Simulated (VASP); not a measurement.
# Mn (R-3m) in VASP: relaxation of cell and atoms with PBEsol

Aim: the relaxation of cell and atoms of Mn with PBEsol.

Program: VASP 6.6.1. These are calculated values, not measurements. Logs are shortened: lines on timing, memory, paths and dates and some standing lists are left out, and cuts for length are marked.

### 1 The cell of the first run

Symmetry: R-3m, No. 166, trigonal system. The conventional cell has a = 2.452 Å, b = 2.452 Å, c = 5.947 Å, α = 90.00°, β = 90.00°, γ = 120.00°. Within 3.2 Å of Mn (site symmetry -3m) lie 12 Mn at 2.44 to 2.45 Å.

### 2 Relaxation of cell and atoms, PBEsol

The input, INCAR:

```
PREC = Accurate
ENCUT = 600
EDIFF = 1E-6
ISMEAR = 0
SIGMA = 0.1
LREAL = False
LASPH = True
NELM = 100
ALGO = Fast
ISIF = 3
LWAVE = False
LCHARG = False
GGA = PS
IBRION = 2
NSW = 65
EDIFFG = -0.01
```

The input, KPOINTS:

```
Automatic mesh
0
Gamma
  21 21 7
```

The input, POSCAR:

```
Mn
1.0
    2.4516549690      0.0000000000      0.0000000000
   -1.2258274845      2.1231954845      0.0000000000
    0.0000000000      0.0000000000      5.9472817417
Mn
3
Direct
    0.0000000000      0.0000000000      0.0000000000
    0.3333333333      0.6666666667      0.3333333333
    0.6666666667      0.3333333333      0.6666666667
```

Potentials or basis: VASP PAW PBE potentials, release 64 (Mn_pv).

The run is started by

```
$ cat potpaw_PBE.64/Mn_pv/POTCAR > POTCAR
$ mpirun -np 1 vasp_std > vasp.out
```

OUTCAR:

```text
PREC = Accurate
   ENCUT = 600
   EDIFF = 1E-6
   ISMEAR = 0
   LREAL = False
   LASPH = True
   NELM = 100
   ISIF = 3
   GGA = PS
   IBRION = 2
   NSW = 65
   EDIFFG = -0.01

 ion  position               nearest neighbor table
   1  0.000  0.000  0.000-   2 2.44   3 2.44   3 2.44   2 2.44   3 2.44   2 2.44
   2  0.333  0.667  0.333-   1 2.44   1 2.44   1 2.44   3 2.44   3 2.44   3 2.44
   3  0.667  0.333  0.667-   1 2.44   1 2.44   1 2.44   2 2.44   2 2.44   2 2.44

  LATTYP: Found a hexagonal cell.
 ALAT       =     2.4516549690
 C/A-ratio  =     2.4258232977

  Lattice vectors:

 A1 = (   2.4516549690,   0.0000000000,   0.0000000000)
 A2 = (  -1.2258274845,   2.1231954845,   0.0000000000)
 A3 = (   0.0000000000,   0.0000000000,   5.9472817417)

Analysis of symmetry for initial positions (statically):
=====================================================================
 Subroutine PRICEL returns following result:

  LATTYP: Found a trigonal (rhomboedric) cell.
 ALAT       =     2.4358889864
 COS(alpha) =     0.4935066809

  Lattice vectors:

 A1 = (   1.2258274843,   0.7077318283,  -1.9824272476)
 A2 = (   0.0000000001,  -1.4154636564,  -1.9824272470)
 A3 = (  -1.2258274844,   0.7077318281,  -1.9824272470)

   3 primitive cells build up your supercell.

 Routine SETGRP: Setting up the symmetry group for a
 hexagonal supercell.

 Subroutine GETGRP returns: Found 12 space group operations
 (whereof 12 operations were pure point group operations)
 out of a pool of 24 trial point group operations.

The static configuration has the point symmetry D_3d.

Analysis of symmetry for dynamics (positions and initial velocities):
=====================================================================
 Subroutine PRICEL returns following result:

  LATTYP: Found a trigonal (rhomboedric) cell.
 ALAT       =     2.4358889864
 COS(alpha) =     0.4935066809

  Lattice vectors:

 A1 = (   1.2258274843,   0.7077318283,  -1.9824272476)
 A2 = (   0.0000000001,  -1.4154636564,  -1.9824272470)
 A3 = (  -1.2258274844,   0.7077318281,  -1.9824272470)

   3 primitive cells build up your supercell.

 Routine SETGRP: Setting up the symmetry group for a
 hexagonal supercell.

 Subroutine GETGRP returns: Found 12 space group operations
 (whereof 12 operations were pure point group operations)
 out of a pool of 24 trial point group operations.

The dynamic configuration has the point symmetry D_3d.

 Subroutine INISYM returns: Found 12 space group operations
 (whereof 12 operations are pure point group operations),
 and found     3 'primitive' translations

----------------------------------------------------------------------------------------

                                     Primitive cell

  volume of cell :      10.3192

  direct lattice vectors                    reciprocal lattice vectors
     1.225827484  0.707731828 -1.982427248     0.407887738  0.235494095 -0.168144044
     0.000000000 -1.415463656 -1.982427247     0.000000000 -0.470988191 -0.168144044
    -1.225827484  0.707731828 -1.982427247    -0.407887738  0.235494095 -0.168144044

  length of vectors
     2.435888986  2.435888986  2.435888986     0.500102285  0.500102285  0.500102285

  position of ions in fractional coordinates (direct lattice)
     0.000000000  0.000000000  0.000000000

  ion indices of the primitive-cell ions
   primitive index   ion index
                 1           1

----------------------------------------------------------------------------------------

 KPOINTS: Automatic mesh

Automatic generation of k-mesh.
 Grid dimensions read from file:
 generate k-points for:   21   21    7

 Generating k-lattice:

  Cartesian coordinates                     Fractional coordinates (reciprocal lattice)
     0.019423226  0.011214005  0.000000000     0.047619048  0.000000000  0.000000000
     0.000000000  0.022428009  0.000000000     0.000000000  0.047619048  0.000000000
     0.000000000  0.000000000  0.024020578     0.000000000  0.000000000  0.142857143

  Length of vectors
     0.022428009  0.022428009  0.024020578

  Shift w.r.t. Gamma in fractional coordinates (k-lattice)
     0.000000000  0.000000000  0.000000000

 Subroutine IBZKPT returns following result:
 ===========================================

 Found    303 irreducible k-points:

 Following reciprocal coordinates:
            Coordinates               Weight
  0.000000  0.000000  0.000000      1.000000
  0.047619 -0.000000  0.000000      6.000000
  0.095238 -0.000000  0.000000      6.000000
  0.142857  0.000000  0.000000      6.000000
  0.190476 -0.000000  0.000000      6.000000
  0.238095 -0.000000  0.000000      6.000000
[... 16 lines left out ...]
  0.142857  0.095238  0.000000     12.000000
  0.190476  0.095238  0.000000     12.000000
 [... further k-points ...]
   k-points           NKPTS =    303   k-points in BZ     NKDIM =    303   number of bands    NBANDS=     23
   number of dos      NEDOS =    301   number of ions     NIONS =      3
   total plane-waves  NPLWV =  19200
   dimension x,y,z NGX =    20 NGY =   20 NGZ =   48
   dimension x,y,z NGXF=    40 NGYF=   40 NGZF=   96
   ions per type =               3
   NGX,Y,Z   is equivalent  to a cutoff of  13.56, 13.56, 13.42 a.u.
   NGXF,Y,Z  is equivalent  to a cutoff of  27.12, 27.12, 26.84 a.u.
 SYSTEM =  unknown system
   PREC   = accura    normal or accurate (medium, high low for compatibility)
   ISTART =      0    job   : 0-new  1-cont  2-samecut
   ICHARG =      2    charge: 1-file 2-atom 10-const
   ISPIN  =      1    spin polarized calculation?
   LNONCOLLINEAR =      F non collinear calculations
   LSORBIT =      F    spin-orbit coupling
   LASPH  =      T    aspherical Exc in radial PAW
   ENCUT  =  600.0 eV  44.10 Ry    6.64 a.u.   4.90  4.90 11.88*2*pi/ulx,y,z
   NELM   =    100;   NELMIN=  2; NELMDL= -5     # of ELM steps
   EDIFF  = 0.1E-05   stopping-criterion for ELM
   LREAL  =      F    real-space projection
   EDIFFG = -.1E-01   stopping-criterion for IOM
   NSW    =     65    number of steps for IOM
   IBRION =      2    ionic relax: 0-MD 1-quasi-New 2-CG
   NFREE  =      1    steps in history (QN), initial steepest desc. (CG)
   ISIF   =      3    stress and relaxation
   ISYM   =      2    0-nonsym 1-usesym 2-fastsym
   POTIM  = 0.5000    time-step for ionic-motion
   TEBEG  =    0.0;   TEEND  =   0.0 temperature during run
   PSTRESS=    0.0 pullay stress
   NELECT =      39.0000    total number of electrons
   NUPDOWN=      -1.0000    fix difference up-down
   EMIN   =  10.00;   EMAX   =-10.00  energy-range for DOS
   EFERMI =   0.00;   METHOD = LEGACY
   ISMEAR =     0;   SIGMA  =   0.10  broadening in eV -4-tet -1-fermi 0-gaus
   EFERMI_NEDOS =   21; number of points for ismear=-14 and -15
   IALGO  =     68    algorithm
   IMIX   =      4    mixing-type and parameters
     AMIX     =   0.40;   BMIX     =  1.00
     AMIX_MAG =   1.60;   BMIX_MAG =  1.00
  volume/ion in A,a.u.               =      10.32        69.64
  Fermi-wavevector in a.u.,A,eV,Ry     =   1.768101  3.341227 42.534280  3.126181
  Thomas-Fermi vector in A             =   2.835355
   LORBIT       =      0    0 simple, 1 ext, 2 COOP (PROOUT), +10 PAW based schemes
   GGA     = PS    functional components
   LHFCALC =     F    Hartree Fock is set to
   AEXX    =    0.0000 exact exchange contribution
   IVDW    =     0    specifies the selected vdW correction
   LEPSILON=     F    determine dielectric tensor
   LRPA    =     F    only Hartree local field effects (RPA)
 conjugate gradient relaxation of ions
 non-spin polarized calculation
 RMM-DIIS sequential band-by-band and
 Gauss-broadening in eV      SIGMA  =   0.10
  energy-cutoff  :      600.00
  volume of cell :       30.96
 maximum number of plane-waves:      1053
   NGX =  9   NGY =  9   NGZ = 23

--------------------------------------- Ionic step        1  -------------------------------------------

 number of electron      39.0000007 magnetization

 Free energy of the ion-electron system (eV)
  ---------------------------------------------------
  ext. energy  EPLUGINS =         0.00000000
  ---------------------------------------------------
  free energy    TOTEN  =       -29.03139850 eV

  energy without entropy =      -29.01005567  energy(sigma->0) =      -29.02072709

------------------------ aborting loop because EDIFF is reached ----------------------------------------

  FORCE on cell =-STRESS in cart. coord.  units (eV):
  Direction    XX          YY          ZZ          XY          YZ          ZX
  --------------------------------------------------------------------------------------
  -------------------------------------------------------------------------------------
  Total       -0.0827852     -0.0827852      0.6199172     -0.0000000     -0.0000000      0.0000000
  in kB       -4.2844552     -4.2844552     32.0831053     -0.0000000     -0.0000000      0.0000000
  external PRESSURE =       7.8380649 kB  Pullay stress =       0.0000000 kB
[... 133 lines left out ...]
  energy  without entropy=      -29.0117584280  energy(sigma->0) =      -29.02265404

--------------------------------------- Ionic step        5  -------------------------------------------

 number of electron      39.0000018 magnetization

 Free energy of the ion-electron system (eV)
  ---------------------------------------------------
  ext. energy  EPLUGINS =         0.00000000
  ---------------------------------------------------
  free energy    TOTEN  =       -29.03380381 eV

  energy without entropy =      -29.01202801  energy(sigma->0) =      -29.02291591

 E-fermi :  10.8743     XC(G=0): -14.4216

 val. band max:       10.8736080389   @ k =   0.3810  -0.0000   0.2857
 cond. band min:      10.8767737646   @ k =   0.1905   0.0952   0.1429
 fundamental gap:      0.0031657257
 Fermi energy:        10.8743324876

 k-point     1 :       0.0000    0.0000    0.0000
  band No.  band energies     occupation
      1     -37.2533      2.00000
      2     -37.2533      2.00000
      3     -36.6833      2.00000
      4     -36.6833      2.00000
      5     -36.6833      2.00000
      6     -36.6833      2.00000
[... 613 lines left out ...]
     22      11.2492      0.00000
     23      11.5711      0.00000

 [... further k-points ...]
[... 5 lines left out ...]
  --------------------------------------------------------------------------------------
  -------------------------------------------------------------------------------------
  Total       -0.0082143     -0.0082143     -0.0076624      0.0000000      0.0000000      0.0000000
  in kB       -0.4238607     -0.4238607     -0.3953791      0.0000000      0.0000000      0.0000000
  external PRESSURE =      -0.4143668 kB  Pullay stress =       0.0000000 kB
[... 18 lines left out ...]
  FREE ENERGIE OF THE ION-ELECTRON SYSTEM (eV)
  ---------------------------------------------------
  free  energy   TOTEN  =       -29.0338038116 eV

  energy  without entropy=      -29.0120280067  energy(sigma->0) =      -29.02291591

 reached required accuracy - stopping structural energy minimisation
```

Wall time 13 min (1 thread of Intel Xeon Platinum 8259CL at 2.50GHz (Skylake/Cascade Lake), shared host); peak memory 0.32 GiB.

What came out:

```
Free energy                            : -29.0338 eV
Relaxed volume                         : 10.35 Å³/atom
Relaxed cell                           : a = 2.447 Å, b = 2.447 Å, c = 5.990 Å, α = 90.00°, β = 90.00°, γ = 120.00°
Space group after relaxing (to 0.05 Å) : Fm-3m (No. 225)
Energy gained by relaxing              : 0.8 meV/atom
Ionic steps                            : 5
Pressure after relaxing                : 0.0 GPa
```

Step by step:
```tsv
step	energy change (eV)	largest force (eV/Å)	pressure (GPa)	volume (Å³)
1	0.0000	0.0000	0.78	30.96
2	-0.0018	0.0000	-1.36	31.18
3	-0.0023	0.0000	-0.61	31.11
4	-0.0022	0.0000	0.92	30.98
5	-0.0024	0.0000	-0.04	31.05
```

Final structure:
```yaml
crystal:
  lattice:
    - [2.44662, 0.00000, 0.00000]
    - [-1.22331, 2.11884, 0.00000]
    - [0.00000, 0.00000, 5.98956]
  atoms:
    - { symbol: Mn, position: [0.00000, 0.00000, 0.00000] }
    - { symbol: Mn, position: [0.33333, 0.66667, 0.33333] }
    - { symbol: Mn, position: [0.66667, 0.33333, 0.66667] }
```

Caveat: the bands computed are all filled at some k points, so no gap is given; the PAW data sets were made with another functional, which shifts forces and pressure a little; the run has no spin polarisation. Spin polarisation is off, so any magnetic state and its effect on volume and gap are missing.

A second look at the settings:

There is a warning in the output of the VASP run above:

```
Your highest band is occupied at some k-points! Unless you are
performing a calculation for an insulator or semiconductor, without
unoccupied bands, you have included TOO FEW BANDS!! Please increase
the parameter NBANDS in file INCAR to ensure that the highest band
is unoccupied at all k-points. It is always recommended to include
a few unoccupied bands to accelerate the convergence of
molecular-dynamics runs (even for insulators or semiconductors),
since the presence of unoccupied bands improves wavefunction
prediction and helps to suppress 'band-crossings'.
```

With 23 bands the highest one wasn't always empty. A run without an empty band can't tell whether further states should be occupied, and if they should, its results are off.

The run was repeated with this line in the INCAR, and nothing else changed:

```
NBANDS = 33
```

The warning no longer appears.

|  | first run | second run |
| --- | --- | --- |
| energy per atom, σ → 0 (eV) | -9.6743 | -9.6743 |
| relaxed volume per atom (Å³) | 10.35 | 10.35 |
| relaxed length of the first cell vector (Å) | 2.447 | 2.447 |
| relaxed length of the third cell vector (Å) | 5.990 | 5.989 |

Here the values hardly move, which could only be known by checking.

Both runs used VASP 6.6.1, the later one in a build with local bug fixes. The second took 9.8 min on one core of an Intel Xeon Platinum 8375C, on a shared host.
